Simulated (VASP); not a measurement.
# OsIF in VASP: relaxation of cell and atoms with PBEsol

Aim: the relaxation of cell and atoms of OsIF with PBEsol.

All numbers are computed with VASP 6.6.1; they aren't measurements. Logs are shortened: lines on timing, memory, paths and dates and some standing lists are left out, and cuts for length are marked.

## (1) The cell of the first run

The cell holds a slab with vacuum, 3 atoms: a = 3.187 Å, b = 3.187 Å, c = 29.954 Å, α = 90.00°, β = 90.00°, γ = 120.00°.

## (2) Relaxation of cell and atoms, PBEsol

INCAR

```
SYSTEM = OsIF
  ALGO = Normal
  DIPOL = 0.5 0.5 0.300
  EDIFF = 1E-6
  EDIFFG = -0.005
  ENCUT = 600
  GGA = PS
  IBRION = 2
  IDIPOL = 3
  ISIF = 3
  ISMEAR = -1
  LASPH = .True.
  LCHARG = .False.
  LDIPOL = .True.
  LREAL = .False.
  LWAVE = .False.
  NELM = 80
  NSW = 80
  PREC = Accurate
  SIGMA = 0.02
```

KPOINTS

```
k-points
0
Gamma
  12 12 1
  0 0 0
```

POSCAR

```
OsIF
1.0
    3.1874600166      0.0000000000      0.0000000000
   -1.5937300083      2.7604213479      0.0000000000
    0.0000000000      0.0000000000     29.9542291168
Os F I
1 1 1
Direct
    0.3333333333      0.6666666667      0.3059790215
    0.6666666667      0.3333333333      0.3558688373
    0.6666666667      0.3333333333      0.2395273659
```

Potentials or basis: VASP PAW PBE potentials, release 64 (Os, F, I).

Run with:

```bash
$ cat potpaw_PBE.64/Os/POTCAR potpaw_PBE.64/F/POTCAR potpaw_PBE.64/I/POTCAR > POTCAR
$ mpirun -np 1 vasp_std > vasp.out
```

OUTCAR:

```text
SYSTEM = OsIF
   EDIFF = 1E-6
   EDIFFG = -0.005
   ENCUT = 600
   GGA = PS
   IBRION = 2
   ISIF = 3
   ISMEAR = -1
   LASPH = .True.
   LREAL = .False.
   NELM = 80
   NSW = 80
   PREC = Accurate

 ion  position               nearest neighbor table
   1  0.333  0.667  0.306-   2 2.37   2 2.37   2 2.37   3 2.71   3 2.71   3 2.71
   2  0.667  0.333  0.356-   1 2.37   1 2.37   1 2.37
   3  0.667  0.333  0.240-   1 2.71   1 2.71   1 2.71

  LATTYP: Found a hexagonal cell.
 ALAT       =     3.1874600166
 C/A-ratio  =     9.3975230939

  Lattice vectors:

 A1 = (   3.1874600166,   0.0000000000,   0.0000000000)
 A2 = (  -1.5937300083,   2.7604213479,   0.0000000000)
 A3 = (   0.0000000000,   0.0000000000,  29.9542291168)

Analysis of symmetry for initial positions (statically):
=====================================================================
 Subroutine PRICEL returns:
 Original cell was already a primitive cell.

 Routine SETGRP: Setting up the symmetry group for a
 hexagonal supercell.

 Subroutine GETGRP returns: Found  6 space group operations
 (whereof  6 operations were pure point group operations)
 out of a pool of 24 trial point group operations.

The static configuration has the point symmetry C_3v.

Analysis of symmetry for dynamics (positions and initial velocities):
=====================================================================
 Subroutine PRICEL returns:
 Original cell was already a primitive cell.

 Routine SETGRP: Setting up the symmetry group for a
 hexagonal supercell.

 Subroutine GETGRP returns: Found  6 space group operations
 (whereof  6 operations were pure point group operations)
 out of a pool of 24 trial point group operations.

The dynamic configuration has the point symmetry C_3v.

 Subroutine INISYM returns: Found  6 space group operations
 (whereof  6 operations are pure point group operations),
 and found     1 'primitive' translations

----------------------------------------------------------------------------------------

                                     Primitive cell

  volume of cell :     263.5593

  direct lattice vectors                    reciprocal lattice vectors
     3.187460017  0.000000000  0.000000000     0.313729426  0.181131768  0.000000000
    -1.593730008  2.760421348  0.000000000     0.000000000  0.362263537  0.000000000
     0.000000000  0.000000000 29.954229117     0.000000000  0.000000000  0.033384268

  length of vectors
     3.187460017  3.187460017 29.954229117     0.362263537  0.362263537  0.033384268

  position of ions in fractional coordinates (direct lattice)
     0.333333333  0.666666667  0.305979022
     0.666666667  0.333333333  0.355868837
     0.666666667  0.333333333  0.239527366

  ion indices of the primitive-cell ions
   primitive index   ion index
                 1           1
                 2           2
                 3           3

----------------------------------------------------------------------------------------

 KPOINTS: k-points

Automatic generation of k-mesh.
 Grid dimensions read from file:
 generate k-points for:   12   12    1

 Generating k-lattice:

  Cartesian coordinates                     Fractional coordinates (reciprocal lattice)
     0.026144119  0.015094314  0.000000000     0.083333333  0.000000000  0.000000000
     0.000000000  0.030188628  0.000000000     0.000000000  0.083333333  0.000000000
     0.000000000  0.000000000  0.033384268     0.000000000  0.000000000  1.000000000

  Length of vectors
     0.030188628  0.030188628  0.033384268

  Shift w.r.t. Gamma in fractional coordinates (k-lattice)
     0.000000000  0.000000000  0.000000000

 Subroutine IBZKPT returns following result:
 ===========================================

 Found     19 irreducible k-points:

 Following reciprocal coordinates:
            Coordinates               Weight
  0.000000  0.000000  0.000000      1.000000
  0.083333  0.000000  0.000000      6.000000
  0.166667 -0.000000  0.000000      6.000000
  0.250000  0.000000  0.000000      6.000000
  0.333333  0.000000  0.000000      6.000000
  0.416667  0.000000  0.000000      6.000000
[... 11 lines left out ...]
  0.333333  0.250000  0.000000     12.000000
  0.333333  0.333333  0.000000      2.000000
   k-points           NKPTS =     19   k-points in BZ     NKDIM =     19   number of bands    NBANDS=     15
   number of dos      NEDOS =    301   number of ions     NIONS =      3
   total plane-waves  NPLWV = 188160
   dimension x,y,z NGX =    28 NGY =   28 NGZ =  240
   dimension x,y,z NGXF=    56 NGYF=   56 NGZF=  480
   ions per type =               1   1   1
   NGX,Y,Z   is equivalent  to a cutoff of  14.60, 14.60, 13.32 a.u.
   NGXF,Y,Z  is equivalent  to a cutoff of  29.21, 29.21, 26.64 a.u.
 SYSTEM =  OsIF
   PREC   = accura    normal or accurate (medium, high low for compatibility)
   ISTART =      0    job   : 0-new  1-cont  2-samecut
   ICHARG =      2    charge: 1-file 2-atom 10-const
   ISPIN  =      1    spin polarized calculation?
   LNONCOLLINEAR =      F non collinear calculations
   LSORBIT =      F    spin-orbit coupling
   LASPH  =      T    aspherical Exc in radial PAW
   ENCUT  =  600.0 eV  44.10 Ry    6.64 a.u.   6.37  6.37 59.83*2*pi/ulx,y,z
   NELM   =     80;   NELMIN=  2; NELMDL= -5     # of ELM steps
   EDIFF  = 0.1E-05   stopping-criterion for ELM
   LREAL  =      F    real-space projection
   EDIFFG = -.5E-02   stopping-criterion for IOM
   NSW    =     80    number of steps for IOM
   IBRION =      2    ionic relax: 0-MD 1-quasi-New 2-CG
   NFREE  =      1    steps in history (QN), initial steepest desc. (CG)
   ISIF   =      3    stress and relaxation
   ISYM   =      2    0-nonsym 1-usesym 2-fastsym
   POTIM  = 0.5000    time-step for ionic-motion
   TEBEG  =    0.0;   TEEND  =   0.0 temperature during run
   PSTRESS=    0.0 pullay stress
   NELECT =      22.0000    total number of electrons
   NUPDOWN=      -1.0000    fix difference up-down
   EMIN   =  10.00;   EMAX   =-10.00  energy-range for DOS
   EFERMI =   0.00;   METHOD = LEGACY
   ISMEAR =    -1;   SIGMA  =   0.02  broadening in eV -4-tet -1-fermi 0-gaus
   EFERMI_NEDOS =   21; number of points for ismear=-14 and -15
   IALGO  =     38    algorithm
   IMIX   =      4    mixing-type and parameters
     AMIX     =   0.40;   BMIX     =  1.00
     AMIX_MAG =   1.60;   BMIX_MAG =  1.00
  volume/ion in A,a.u.               =      87.85       592.86
  Fermi-wavevector in a.u.,A,eV,Ry     =   0.715467  1.352037  6.964728  0.511893
  Thomas-Fermi vector in A             =   1.803635
   LORBIT       =      0    0 simple, 1 ext, 2 COOP (PROOUT), +10 PAW based schemes
   GGA     = PS    functional components
   LHFCALC =     F    Hartree Fock is set to
   AEXX    =    0.0000 exact exchange contribution
   IVDW    =     0    specifies the selected vdW correction
   LEPSILON=     F    determine dielectric tensor
   LRPA    =     F    only Hartree local field effects (RPA)
 conjugate gradient relaxation of ions
 non-spin polarized calculation
  energy-cutoff  :      600.00
  volume of cell :      263.56
 maximum number of plane-waves:      8851
 NGX is ok and might be reduce to    28
   NGX = 13   NGY = 13   NGZ =119

--------------------------------------- Ionic step        1  -------------------------------------------

 number of electron      22.0000001 magnetization

 dipolmoment           0.000000      0.000000      0.181008 electrons x Angstroem

 Free energy of the ion-electron system (eV)
  ---------------------------------------------------
  ext. energy  EPLUGINS =         0.00000000
  ---------------------------------------------------
  free energy    TOTEN  =       -13.77326224 eV

  energy without entropy =      -13.76574057  energy(sigma->0) =      -13.76950141

------------------------ aborting loop because EDIFF is reached ----------------------------------------

  FORCE on cell =-STRESS in cart. coord.  units (eV):
  Direction    XX          YY          ZZ          XY          YZ          ZX
  --------------------------------------------------------------------------------------
  -------------------------------------------------------------------------------------
  Total       -1.7892275     -1.7892275     -1.3410860      0.0000000     -0.0000000     -0.0000000
  in kB      -10.8767184    -10.8767184     -8.1524648      0.0000000     -0.0000000     -0.0000000
  external PRESSURE =      -9.9686339 kB  Pullay stress =       0.0000000 kB
[... 92 lines left out ...]
  FREE ENERGIE OF THE ION-ELECTRON SYSTEM (eV)
  ---------------------------------------------------
  free  energy   TOTEN  =       -13.8094254251 eV

  energy  without entropy=      -13.8030346436  energy(sigma->0) =      -13.80623003

 dipolmoment          -0.000000     -0.000000      0.177246 electrons x Angstroem

[... ionic steps 4 to 53 ...]

--------------------------------------- Ionic step       54  -------------------------------------------

 number of electron      22.0000002 magnetization

------------------------ aborting loop because EDIFF is reached ----------------------------------------
[... 69 lines left out ...]
--------------------------------------- Ionic step       56  -------------------------------------------

 number of electron      22.0000002 magnetization

 dipolmoment           0.000000     -0.000000      0.177592 electrons x Angstroem

 Free energy of the ion-electron system (eV)
  ---------------------------------------------------
  ext. energy  EPLUGINS =         0.00000000
  ---------------------------------------------------
  free energy    TOTEN  =       -13.82229952 eV

  energy without entropy =      -13.81558491  energy(sigma->0) =      -13.81894221

 E-fermi :  -2.1336     XC(G=0):  -3.1367

 val. band max:       -2.1604578536   @ k =   0.3333   0.0000   0.0000
 cond. band min:      -2.1162828532   @ k =   0.3333   0.0000   0.0000
 fundamental gap:      0.0441750003
 Fermi energy:        -2.1335535760

 k-point     1 :       0.0000    0.0000    0.0000
  band No.  band energies     occupation
      1     -25.3134      2.00000
      2     -19.6536      2.00000
      3     -10.5319      2.00000
      4      -7.5197      2.00000
      5      -6.8287      2.00000
      6      -6.8287      2.00000
      7      -5.0034      2.00000
      8      -4.6932      2.00000
      9      -4.6932      2.00000
     10      -2.8567      2.00000
     11      -2.8567      2.00000
     12      -0.9796      0.00000
     13      -0.5263      0.00000
     14      -0.5263      0.00000
[... 313 lines left out ...]
      4      -9.8882      2.00000
      5      -7.8290      2.00000
      6      -7.7970      2.00000
      7      -7.3439      2.00000
      8      -7.2195      2.00000
      9      -4.3147      2.00000
     10      -2.7968      2.00000
     11      -2.4643      2.00000
     12      -2.1024      0.34819
     13      -0.6642      0.00000
     14       0.7520      0.00000
     15       3.1783      0.00000

------------------------ aborting loop because EDIFF is reached ----------------------------------------

 vacuum level on the upper side and lower side of the slab       (xc-potential included)         1.713        -2.049

  FORCE on cell =-STRESS in cart. coord.  units (eV):
  Direction    XX          YY          ZZ          XY          YZ          ZX
  --------------------------------------------------------------------------------------
  -------------------------------------------------------------------------------------
  Total       -0.0004508     -0.0004508     -0.0142503      0.0000000     -0.0000000      0.0000000
  in kB       -0.0033851     -0.0033851     -0.1070160      0.0000000     -0.0000000      0.0000000
  external PRESSURE =      -0.0379287 kB  Pullay stress =       0.0000000 kB
[... 18 lines left out ...]
  FREE ENERGIE OF THE ION-ELECTRON SYSTEM (eV)
  ---------------------------------------------------
  free  energy   TOTEN  =       -13.8222995185 eV

  energy  without entropy=      -13.8155849114  energy(sigma->0) =      -13.81894221

 reached required accuracy - stopping structural energy minimisation

 vacuum level on the upper side and lower side of the slab         4.745         0.922
```

Wall time 46 min (1 thread of AMD EPYC 9R45 (Zen 5), shared host); peak memory 0.54 GiB.

What came out:

```
Free energy                           : -13.8223 eV
Relaxed cell                          : a = 3.114 Å, b = 3.114 Å, c = 25.398 Å, α = 90.00°, β = 90.00°, γ = 120.00°
Space group after relaxing (to 0.1 Å) : P3m1 (No. 156)
Energy gained by relaxing             : 16.3 meV/atom
Ionic steps                           : 56
Largest force after relaxing          : 0.004 eV/Å
Band gap on the k mesh                : zero (bands 11 and 12 overlap by 0.76 eV)
```

Forces on the atoms (eV/Å):
```
Os   0.000  0.000 -0.001
F    0.000  0.000  0.004
I    0.000  0.000 -0.003
```

Step by step:
```tsv
step	energy change (eV)	largest force (eV/Å)	pressure (GPa)	volume (Å³)
1	0.0000	0.4101	-1.00	263.56
3	-0.0362	0.1241	-0.02	253.70
5	-0.0396	0.0756	0.00	252.65
7	-0.0409	0.0322	0.01	251.63
9	-0.0409	0.0029	-0.04	251.98
11	-0.0410	0.0143	-0.01	251.68
13	-0.0410	0.0184	0.00	251.62
15	-0.0410	0.0157	0.00	251.67
17	-0.0410	0.0097	-0.01	251.11
19	-0.0410	0.0104	0.02	250.71
21	-0.0410	0.0104	0.01	250.98
23	-0.0411	0.0074	-0.02	250.87
25	-0.0411	0.0186	-0.03	250.79
27	-0.0411	0.0129	-0.02	250.75
29	-0.0413	0.0159	-0.01	250.07
31	-0.0416	0.0771	0.04	247.34
33	-0.0416	0.0615	0.02	247.91
35	-0.0418	0.0632	0.02	246.99
37	-0.0423	0.0777	-0.02	243.29
39	-0.0435	0.0252	-0.05	239.52
41	-0.0450	0.0977	-0.05	232.09
43	-0.0460	0.1643	0.27	216.40
45	-0.0466	0.1212	0.17	220.03
47	-0.0481	0.0444	0.13	210.99
49	-0.0487	0.0494	-0.06	213.28
51	-0.0488	0.0324	-0.03	213.06
53	-0.0490	0.0035	0.01	213.34
55	-0.0490	0.0062	0.00	213.36
56	-0.0490	0.0042	0.00	213.35
```

Final structure:
```yaml
crystal:
  lattice:
    - [3.11440, 0.00000, 0.00000]
    - [-1.55720, 2.69715, 0.00000]
    - [0.00000, 0.00000, 25.39830]
  atoms:
    - { symbol: Os, position: [0.33333, 0.66667, 0.30693] }
    - { symbol: F, position: [0.66667, 0.33333, 0.36594] }
    - { symbol: I, position: [0.66667, 0.33333, 0.22851] }
```

Caveat: the volume moved by over 15 % at a fixed basis, so the end points are rough; the relaxation moved the vacuum too, so the length across it says nothing of the material; the PAW data sets were made with another functional, which shifts forces and pressure a little; spin-orbit coupling is left out, which moves the levels of the heavy elements.

The gap in the log of VASP goes by the Fermi energy; the results here count the filled bands.

Refining the calculation:

A setting needs another look in the VASP run above. ISIF = 3 relaxes the whole cell, including the vector across the vacuum. That length has no physical value to relax to, so the relaxed volume means nothing, and if the vacuum shrinks the periodic images begin to interact. Only the in-plane vectors should relax.

The run was repeated with this line in the INCAR, all else as before:

```
LATTICE_CONSTRAINTS = .TRUE. .TRUE. .FALSE.
```

|  | first run | second run |
| --- | --- | --- |
| length of the vector across the vacuum (Å) | 25.398 | 29.954 |
| relaxed length of the first cell vector (Å) | 3.114 | 3.114 |
| relaxed length of the second cell vector (Å) | 3.114 | 3.114 |

The first run's third vector and volume are artefacts of the relaxation. The in-plane vectors agree to 0.002 Å, so those stand.

Both runs used VASP 6.6.1, the later one in a build with local bug fixes that don't change this comparison. The second took 18 min on one core of an Intel Xeon Platinum 8375C, on a shared host.
